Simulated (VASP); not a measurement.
# Quasiparticle energies of NaCl in VASP, part 4 of 5

How does the gap of NaCl change from the starting functional to GW? The cell is of the rock-salt type, one of the forms listed for this formula. The start is a cell from a database of measured crystal structures.

VASP 6.6.1, plane waves and PAW; the level of theory is named at each step.

So far, quasiparticle gap on the mesh (eV): step 4 (evGW0, evGW0 on PBE) 8.62; step 5 (evGW, evGW on PBE) 9.34. Also gap on the k-mesh (eV): step 3 (empty bands, functional PBE) 5.15.

The database entry behind the starting cell differs from later determinations by our own check (an axis about 0.4 % short against later determinations), so it need not match the best structure at ambient conditions.

**6. QPGW0**

This step: QPGW0 on PBE; plane waves and PAW (Cl_GW, Na_sv_GW) (VASP 6.6.1).

Here the orbitals are updated too, by diagonalising a Hermitian self-energy in the bands up to NBANDSGW.

File INCAR:

```
SYSTEM = NaCl
PREC = Accurate
ENCUT = 400
ISMEAR = 0
SIGMA = 0.01
LREAL = .FALSE.
GGA = PE
NBANDS = 288
ALGO = QPGW0
NELMGW = 4
ENCUTGW = 200
NOMEGA = 64
PRECFOCK = Fast
NBANDSGW = 24
LWAVE = .FALSE.
LCHARG = .FALSE.
```

File POSCAR:

```
NaCl
1.0
    0.0000000000      2.8100000000      2.8100000000
    2.8100000000      0.0000000000      2.8100000000
    2.8100000000      2.8100000000      0.0000000000
Cl Na
1 1
Direct
    0.5000000000      0.5000000000      0.5000000000
    0.0000000000      0.0000000000      0.0000000000
```

File KPOINTS:

```
Automatic mesh
0
Gamma
4 4 4
0 0 0
```

Potentials, in the order of the species: Cl_GW and Na_sv_GW (PBE family, release 64).

The run is started by

```sh
mpirun -np 8 vasp_std
```

The program printed:

```text
[banner, memory and clock lines left out]
running    8 mpi-ranks, on    1 nodes
 distrk:  each k-point on    8 cores,    1 groups
 distr:  one band on    1 cores,    8 groups

 POSCAR found type information on POSCAR ClNa
 POSCAR found :  2 types and       2 ions
 [... a notice as in an earlier step ...]

 [... a notice as in an earlier step ...]

 LDA part: xc-table for (Slater+PW92), standard interpolation
 found WAVECAR, reading the header
 POSCAR, INCAR and KPOINTS ok, starting setup
 FFT: planning ... GRIDC
 FFT: planning ... GRID_SOFT
 FFT: planning ... GRID
 reading WAVECAR
 the WAVECAR file was read successfully
 initial charge from wavefunction
 available memory per node:     71.10 GB, setting MAXMEM to     72806

 The Fermi energy was updated, please check that it is located mid-gap
 values below the HOMO (VB) or above the LUMO (CB) will cause erroneous energies
 E-fermi :   1.7043

 calculate exact exchange contribution
 the WAVEDER file was read successfully
energies w=
    0.000    0.000    1.242    0.000    2.481    0.000    3.714    0.000
    4.940    0.000    6.156    0.000    7.361    0.000    8.552    0.000
    9.729    0.000   10.891    0.000   12.037    0.000   13.167    0.000
   14.283    0.000   15.384    0.000   16.471    0.000   17.545    0.000
   18.608    0.000   19.661    0.000   20.705    0.000   21.743    0.000
   22.776    0.000   23.806    0.000   24.835    0.000   25.865    0.000
   26.900    0.000   27.940    0.000   28.989    0.000   30.050    0.000
   31.125    0.000   32.217    0.000   33.331    0.000   34.469    0.000
   35.636    0.000   36.836    0.000   38.074    0.000   39.355    0.000
   40.685    0.000   42.071    0.000   43.521    0.000   45.042    0.000
   46.646    0.000   48.344    0.000   50.148    0.000   52.074    0.000
   54.139    0.000   56.366    0.000   58.779    0.000   61.409    0.000
   64.292    0.000   67.474    0.000   71.009    0.000   74.968    0.000
   79.436    0.000   84.528    0.000   90.389    0.000   97.215    0.000
  105.268    0.000  114.918    0.000  126.691    0.000  141.371    0.000
  160.175    0.000  185.101    0.000  219.675    0.000  270.757    0.000
 responsefunction array rank=     296
 LDA part: xc-table for (Slater+PW92), standard interpolation

 min. memory requirement per mpi rank    300.4 MB, per node   2403.1 MB

 allocating   8 responsefunctions rank=   296
 shmem allocating  64 responsefunctions rank=   296
 response function shared by NCSHMEM nodes    1
 Doing            8  frequencies on each core in blocks of           64
NQ=   1    0.0000    0.0000    0.0000,
|.........|.........|.........|.........|.........|.........|.........|.........
 performed        397000 updates of chi_q(r,r)
[... 26 lines left out ...]
|.........|.........|.........|.........|.........|.........|.........|.........
 performed       6230000 updates of chi_q(r,r)
 total number of BLAS operations       4009.67 Gflops
 resolving degeneracies of screened two electron integrals

 calculate QP shifts <psi_nk| G(iteration)W_0 |psi_nk>: iteration 1

 QP shifts <psi_nk| G(iteration)W_0 |psi_nk>: iteration 1
 NQ=           1  operations          48
 NQ=           2  operations           6
 NQ=           3  operations          12
 NQ=           4  operations           8
 NQ=           5  operations           2
 NQ=           6  operations           4
 NQ=           7  operations          16
 NQ=           8  operations           8
 allocating   8 responsefunctions rank=   296
 shmem allocating  64 responsefunctions rank=   296
 response function shared by NCSHMEM nodes    1
 Doing            8  frequencies on each core in blocks of           64
NQ=   1    0.0000    0.0000    0.0000,
|.........|.........|.........|.........|.........|.........|.........|.........
 performed        397000 updates of chi_q(r,r)
[... 22 lines left out ...]
|.........|.........|.........|.........|.........|.........|.........|.........
 performed       5418000 updates of chi_q(r,r)
 total number of BLAS operations       3500.36 Gflops
NQ=   8   -0.2500    0.5000    0.2500,
|.........|.........|.........|.........|.........|.........|.........|.........
 performed       6230000 updates of chi_q(r,r)
 total number of BLAS operations       4009.67 Gflops
 resolving degeneracies of screened two electron integrals

 QP shifts <psi_nk| G(iteration)W_0 |psi_nk>: iteration 2
 NQ=           1  operations          48
 NQ=           2  operations           6
 NQ=           3  operations          12
 NQ=           4  operations           8
 NQ=           5  operations           2
 NQ=           6  operations           4
 NQ=           7  operations          16
 NQ=           8  operations           8
 allocating   8 responsefunctions rank=   296
 shmem allocating  64 responsefunctions rank=   296
 response function shared by NCSHMEM nodes    1
 Doing            8  frequencies on each core in blocks of           64
NQ=   1    0.0000    0.0000    0.0000,
|.........|.........|.........|.........|.........|.........|.........|.........
 performed        397000 updates of chi_q(r,r)
[... 3 lines left out ...]
 performed       1291000 updates of chi_q(r,r)
 total number of BLAS operations        852.56 Gflops
NQ=   3    0.5000    0.0000    0.0000,
|.........|.........|.........|.........|.........|.........|.........|.........
 performed       1937000 updates of chi_q(r,r)
 total number of BLAS operations       1234.99 Gflops
NQ=   4    0.2500    0.2500    0.0000,
|.........|.........|.........|.........|.........|.........|.........|.........
 performed       2735000 updates of chi_q(r,r)
 total number of BLAS operations       1772.03 Gflops
NQ=   5    0.5000    0.2500    0.0000,
|.........|.........|.........|.........|.........|.........|.........|.........
 performed       3851000 updates of chi_q(r,r)
 total number of BLAS operations       2487.16 Gflops
NQ=   6   -0.2500    0.2500    0.0000,
|.........|.........|.........|.........|.........|.........|.........|.........
 performed       4828000 updates of chi_q(r,r)
 total number of BLAS operations       3113.73 Gflops
NQ=   7    0.5000    0.5000    0.0000,
|.........|.........|.........|.........|.........|.........|.........|.........
 performed       5418000 updates of chi_q(r,r)
 total number of BLAS operations       3500.36 Gflops
NQ=   8   -0.2500    0.5000    0.2500,
|.........|.........|.........|.........|.........|.........|.........|.........
 performed       6230000 updates of chi_q(r,r)
 total number of BLAS operations       4009.67 Gflops
 resolving degeneracies of screened two electron integrals

 QP shifts <psi_nk| G(iteration)W_0 |psi_nk>: iteration 3
 NQ=           1  operations          48
 NQ=           2  operations           6
 NQ=           3  operations          12
 NQ=           4  operations           8
 NQ=           5  operations           2
 NQ=           6  operations           4
 NQ=           7  operations          16
 NQ=           8  operations           8
 allocating   8 responsefunctions rank=   296
 shmem allocating  64 responsefunctions rank=   296
 response function shared by NCSHMEM nodes    1
 Doing            8  frequencies on each core in blocks of           64
NQ=   1    0.0000    0.0000    0.0000,
|.........|.........|.........|.........|.........|.........|.........|.........
 performed        397000 updates of chi_q(r,r)
 total number of BLAS operations        254.56 Gflops
NQ=   2    0.2500    0.0000    0.0000,
|.........|.........|.........|.........|.........|.........|.........|.........
 performed       1291000 updates of chi_q(r,r)
 total number of BLAS operations        852.56 Gflops
NQ=   3    0.5000    0.0000    0.0000,
|.........|.........|.........|.........|.........|.........|.........|.........
 performed       1937000 updates of chi_q(r,r)
 total number of BLAS operations       1234.99 Gflops
NQ=   4    0.2500    0.2500    0.0000,
|.........|.........|.........|.........|.........|.........|.........|.........
 performed       2735000 updates of chi_q(r,r)
 total number of BLAS operations       1772.03 Gflops
NQ=   5    0.5000    0.2500    0.0000,
|.........|.........|.........|.........|.........|.........|.........|.........
 performed       3851000 updates of chi_q(r,r)
 total number of BLAS operations       2487.16 Gflops
NQ=   6   -0.2500    0.2500    0.0000,
|.........|.........|.........|.........|.........|.........|.........|.........
 performed       4828000 updates of chi_q(r,r)
 total number of BLAS operations       3113.73 Gflops
NQ=   7    0.5000    0.5000    0.0000,
|.........|.........|.........|.........|.........|.........|.........|.........
 performed       5418000 updates of chi_q(r,r)
 total number of BLAS operations       3500.36 Gflops
NQ=   8   -0.2500    0.5000    0.2500,
|.........|.........|.........|.........|.........|.........|.........|.........
 performed       6230000 updates of chi_q(r,r)
 total number of BLAS operations       4009.67 Gflops
 resolving degeneracies of screened two electron integrals

 QP shifts <psi_nk| G(iteration)W_0 |psi_nk>: iteration 4
 NQ=           1  operations          48
 NQ=           2  operations           6
 NQ=           3  operations          12
 NQ=           4  operations           8
 NQ=           5  operations           2
 NQ=           6  operations           4
 NQ=           7  operations          16
 NQ=           8  operations           8
 entering main loop
```

Wall time 3.6 min (8 MPI ranks of Intel Xeon 6975P-C (Granite Rapids), shared host); peak memory 3.3 GiB; 25 min of CPU time.

OUTCAR, selected parts (step 6):

```text
   NELECT =      16.0000    total number of electrons

 E-fermi :   1.7043

 QP shifts <psi_nk| G(iteration)W_0 |psi_nk>: iteration 1
 k-point   1 :       0.0000    0.0000    0.0000
  band No. DFT-energies  QP-energies  QP-e(diag)   sigma(DFT)    Z            occupation
    ...
      5     -13.5558     -15.2165     -15.1962     -15.8632       0.7109       2.0000
      6      -0.8730      -2.9882      -2.9873      -3.5362       0.7939       2.0000
      7      -0.8730      -2.9882      -2.9873      -3.5362       0.7939       2.0000
      8      -0.8730      -2.9882      -2.9873      -3.5362       0.7939       2.0000
      9       4.2815       5.1162       5.1244       5.2720       0.8509       0.0000
     10      10.1751      11.2879      11.3277      11.5508       0.8378       0.0000
     11      10.1751      11.2879      11.3277      11.5508       0.8378       0.0000
     12      10.1751      11.2879      11.3277      11.5508       0.8378       0.0000
    ...

     23      26.7375      26.7375      26.7375      26.7375       1.0000       0.0000
     24      26.7375      26.7375      26.7375      26.7375       1.0000       0.0000

 k-point   2 :       0.2500    0.0000    0.0000
  band No. DFT-energies  QP-energies  QP-e(diag)   sigma(DFT)    Z            occupation
    ...
      5     -13.3884     -15.0336     -15.0161     -15.6767       0.7113       2.0000
      6      -1.9850      -4.2189      -4.2087      -4.7974       0.7907       2.0000
      7      -1.0117      -3.1676      -3.1526      -3.7072       0.7943       2.0000
      8      -1.0117      -3.1676      -3.1526      -3.7072       0.7943       2.0000
      9       5.7544       6.6462       6.6552       6.8249       0.8415       0.0000
     10       9.1314      10.1202      10.1491      10.3535       0.8328       0.0000
     11      10.4585      11.6706      11.7047      11.9535       0.8336       0.0000
     12      10.4585      11.6706      11.7047      11.9535       0.8336       0.0000
    ...

     24      25.5034      25.5034      25.5034      25.5034       1.0000       0.0000

 QP shifts <psi_nk| G(iteration)W_0 |psi_nk>: iteration 2
 k-point   1 :       0.0000    0.0000    0.0000
  band No. DFT-energies  QP-energies  QP-e(diag)   sigma(DFT)    Z            occupation
    ...
      5     -15.2165     -15.7445     -15.7355     -15.9497       0.7078       2.0000
      6      -2.9882      -3.3501      -3.3501      -3.4423       0.7968       2.0000
      7      -2.9882      -3.3501      -3.3501      -3.4423       0.7968       2.0000
      8      -2.9882      -3.3501      -3.3501      -3.4423       0.7968       2.0000
      9       5.1162       5.2195       5.2102       5.2263       0.8531       0.0000
     10      11.2879      11.4019      11.4041      11.4261       0.8412       0.0000
     11      11.2879      11.4019      11.4041      11.4261       0.8412       0.0000
     12      11.2879      11.4019      11.4041      11.4261       0.8412       0.0000
    ...

 QP shifts <psi_nk| G(iteration)W_0 |psi_nk>: iteration 3
 k-point   1 :       0.0000    0.0000    0.0000
  band No. DFT-energies  QP-energies  QP-e(diag)   sigma(DFT)    Z            occupation
    ...
      5     -15.7445     -15.9205     -15.9126     -15.9811       0.7102       2.0000
      6      -3.3501      -3.4596      -3.4597      -3.4873       0.7989       2.0000
      7      -3.3501      -3.4596      -3.4597      -3.4873       0.7989       2.0000
      8      -3.3501      -3.4596      -3.4597      -3.4873       0.7989       2.0000
      9       5.2195       5.2366       5.2253       5.2263       0.8529       0.0000
     10      11.4019      11.4140      11.4150      11.4175       0.8413       0.0000
     11      11.4019      11.4140      11.4150      11.4175       0.8413       0.0000
     12      11.4019      11.4140      11.4150      11.4175       0.8413       0.0000
    ...

     24      27.5548      27.5548      27.5548      27.5548       1.0000       0.0000

 QP shifts <psi_nk| G(iteration)W_0 |psi_nk>: iteration 4
 k-point   1 :       0.0000    0.0000    0.0000
  band No. DFT-energies  QP-energies  QP-e(diag)   sigma(DFT)    Z            occupation
    ...
      5     -15.9205     -15.9844     -15.9764     -15.9991       0.7110       2.0000
      6      -3.4596      -3.5051      -3.5051      -3.5166       0.7996       2.0000
      7      -3.4596      -3.5051      -3.5051      -3.5166       0.7996       2.0000
      8      -3.4596      -3.5051      -3.5051      -3.5166       0.7996       2.0000
      9       5.2366       5.2430       5.2317       5.2308       0.8528       0.0000
     10      11.4140      11.4176      11.4186      11.4195       0.8414       0.0000
     11      11.4140      11.4176      11.4186      11.4195       0.8414       0.0000
     12      11.4140      11.4176      11.4186      11.4195       0.8414       0.0000
    ...

[... 16 parts as in an earlier step ...]

[... 29 further parts left out ...]
```

Numbers from this step:

- quasiparticle gap on the mesh: 8.748 eV
- smallest direct quasiparticle gap on the mesh: 8.748 eV

QP gap by iteration, by row:

| iteration | gap (eV) | direct gap (eV) |
| --- | --- | --- |
| 1 | 8.104 | 8.104 |
| 2 | 8.57 | 8.57 |
| 3 | 8.696 | 8.696 |
| 4 | 8.748 | 8.748 |

GW takes the gap from 5.155 to 8.748 eV. That is +125 meV against evGW0 on PBE. The last pass still moved it by +52 meV. The value holds for 288 bands, ENCUTGW = 200 eV and this mesh, and isn't shown to be converged in them.

**7. Orbitals for another starting point**

This step: PBE; plane waves and PAW (Cl_GW, Na_sv_GW) (VASP 6.6.1).

A hybrid converges faster from good orbitals, so a cheap PBE run writes WAVECAR first.

File INCAR:

```
SYSTEM = NaCl
PREC = Accurate
ENCUT = 400
EDIFF = 1E-05
NELM = 100
ISMEAR = 0
SIGMA = 0.01
LREAL = .FALSE.
ALGO = Normal
GGA = PE
NBANDS = 14
LORBIT = 11
LWAVE = .TRUE.
LCHARG = .FALSE.
KPAR = 8
```

POSCAR is that of step 6.

KPOINTS is that of step 6.

The run is started by

```sh
mpirun -np 8 vasp_std
```

The program printed:

```text
[banner, memory and clock lines left out]
running    8 mpi-ranks, on    1 nodes
 distrk:  each k-point on    1 cores,    8 groups
 distr:  one band on    1 cores,    1 groups

 POSCAR found type information on POSCAR ClNa
 POSCAR found :  2 types and       2 ions
 [... a notice as in an earlier step ...]

 LDA part: xc-table for (Slater+PW92), standard interpolation
 POSCAR, INCAR and KPOINTS ok, starting setup
 FFT: planning ... GRIDC
 FFT: planning ... GRID_SOFT
 FFT: planning ... GRID
 WAVECAR not read
 entering main loop
       N       E                     dE             d eps       ncg     rms          rms(c)
[... 10 cycles as in an earlier step ...]
DAV:  11    -0.884816379790E+01   -0.15874E-05   -0.25066E-06   208   0.135E-02
   1 F= -.88481638E+01 E0= -.88481638E+01  d E =-.245248E-19
 writing wavefunctions
```

Wall time 1.8 s (8 MPI ranks); peak memory 1.2 GiB; 8.2 s of CPU time.

From OUTCAR (step 7):

```text
   NELECT =      16.0000    total number of electrons

 E-fermi :  -0.8125

 k-point     1 :       0.0000    0.0000    0.0000
  band No.  band energies     occupation
    ...
      4     -21.6737      2.00000
      5     -13.5561      2.00000
      6      -0.8733      2.00000
      7      -0.8733      2.00000
      8      -0.8733      2.00000
      9       4.2811      0.00000
     10      10.1750      0.00000
     11      10.1750      0.00000
     12      10.1750      0.00000
     13      12.2617      0.00000
    ...

  Total        0.0214214      0.0214214      0.0214214      0.0000000      0.0000000      0.0000000
  in kB        0.7734112      0.7734112      0.7734112      0.0000000      0.0000000      0.0000000
  external PRESSURE =       0.7734112 kB  Pullay stress =       0.0000000 kB

 POSITION                                       TOTAL-FORCE (eV/Angst)
 -----------------------------------------------------------------------------------
      2.81000      2.81000      2.81000         0.000000     -0.000000     -0.000000
      0.00000      0.00000      0.00000         0.000000      0.000000      0.000000
 -----------------------------------------------------------------------------------
    total drift:                                0.000000      0.000000      0.000000

  FREE ENERGIE OF THE ION-ELECTRON SYSTEM (eV)
  ---------------------------------------------------
  free  energy   TOTEN  =        -8.8481637979 eV

  energy  without entropy=       -8.8481637979  energy(sigma->0) =       -8.84816380

[... 9 parts as in an earlier step ...]

[... 8 further parts left out ...]
```

Numbers from this step:

| Item | Value |
| --- | --- |
| Fermi energy | -0.8125 eV |
| pressure | 0.07734 GPa |
| gap on the k-mesh | 5.154 eV |
| least direct gap on the k-mesh | 5.154 eV |

The run ends at a pressure of 0.08 GPa.

**Rerun on a finer frequency grid**

The main run discussed here is shown in an earlier part, not in this one.

VASP gave no warning about it, but the frequency grid of the run of evGW0 on PBE for NaCl with 288 bands and a gap of 8.623 eV is coarse. With NOMEGA = 64 and the range left to VASP, the grid reaches 271 eV, and near 10 eV its points lie 1.16 eV apart. Unless CSHIFT is set, fewer frequencies also mean a wider broadening of the response, and a wide broadening shifts the quasiparticle levels.

The cure is more frequencies, with the end of the grid's dense part (OMEGAMAX) set by hand. CSHIFT is fixed as well, or the broadening would change with every grid. After a fresh ground state and empty bands, the GW step runs with these changes:

```diff
-NOMEGA = 64
+NOMEGA = 384
+MAXMEM = 1400
+OMEGAMAX = 30
+CSHIFT = 0.2
```

MAXMEM only caps each rank's memory. One finer run alone wouldn't show convergence, so it is part of a series:

| run | NOMEGA | OMEGAMAX (eV) | CSHIFT (eV) | spacing near 10 eV (eV) | gap (eV) | wall time |
| --- | --- | --- | --- | --- | --- | --- |
| first run | 64 | default | default | 1.16 | 8.623 | 88 s |
| the same again | 64 | default | default | 1.16 | 8.623 | 5.5 min |
| test | 192 | 30 | 0.4 | 0.30 | 8.602 | 7.9 min |
| test | 192 | 30 | 0.2 | 0.30 | 8.589 | 8 min |
| rerun | 384 | 30 | 0.2 | 0.15 | 8.589 | 11 min |

Doubling the grid from 192 to 384 points moves the gap by under 1 meV. Halving the broadening from 0.4 to 0.2 eV moves it by 13 meV. The rerun is thus converged in the frequency integration to about 0.02 eV. The first run was on 8 MPI ranks of Intel Xeon 6975P-C (Granite Rapids), shared host. The new runs used another build of VASP 6.6.1, on 8 MPI ranks of AMD EPYC (Zen 4) in a virtual machine, shared host.

Each of these GW runs was repeated in this way:

| run | first gap (eV) | rerun (eV) | change (eV) | NOMEGA | last doubling (eV) | wall time, on various hosts |
| --- | --- | --- | --- | --- | --- | --- |
| evGW0 on PBE | 8.623 | 8.589 | -0.034 | 64 → 384 | 0.000 | 88 s (8 ranks) → 11 min (8 ranks) |
| evGW on PBE | 9.343 | 9.330 | -0.013 | 64 → 384 | -0.005 | 87 s (8 ranks) → 5.6 min (8 ranks) |
| QPGW0 on PBE (step 6) | 8.748 | 8.727 | -0.021 | 64 → 384 | +0.010 | 3.6 min (8 ranks) → 13 min (8 ranks) |

The gaps move by -0.034 to -0.013 eV. The reruns' values replace the first ones, but for the doubts below. Any other number above that rests on the quasiparticle levels is still that of the coarse grid. Convergence in the bands, the response cutoff and the k mesh is a separate matter, which this test doesn't settle.

- EvGW on PBE. The last of its 4 passes still moves the gap by 0.06 eV, so it hasn't reached self-consistency.
- QPGW0 on PBE (step 6). Iterated levels are sensitive to grid and broadening: over the finer runs of its series the gap ranges from 8.72 to 8.73 eV, so the rerun's is at least that uncertain. The last of its 4 passes still moves the gap by 0.05 eV, so it hasn't reached self-consistency.

(Part 4 of 5 ends here.)

[Lines on the potential files, build, host, timing and source positions are cut from VASP's logs without a mark.]

[Logs are printed without paths, hosts, clocks, repeated set-up lines and the standing remarks that a program may print on its own settings, such as how far it seeks lower states.]

[Hosts, paths, dates, database ids (printed as entryN), source tags and the programs' standing remarks are cut or masked in the printed files.]

[Pressures printed for these runs are not shown converged in the cutoff: they can be off by several GPa and have the wrong sign.]

[In band tables of VASP the shares of atoms and orbitals are scaled to a sum of 1 inside the atoms' spheres.]
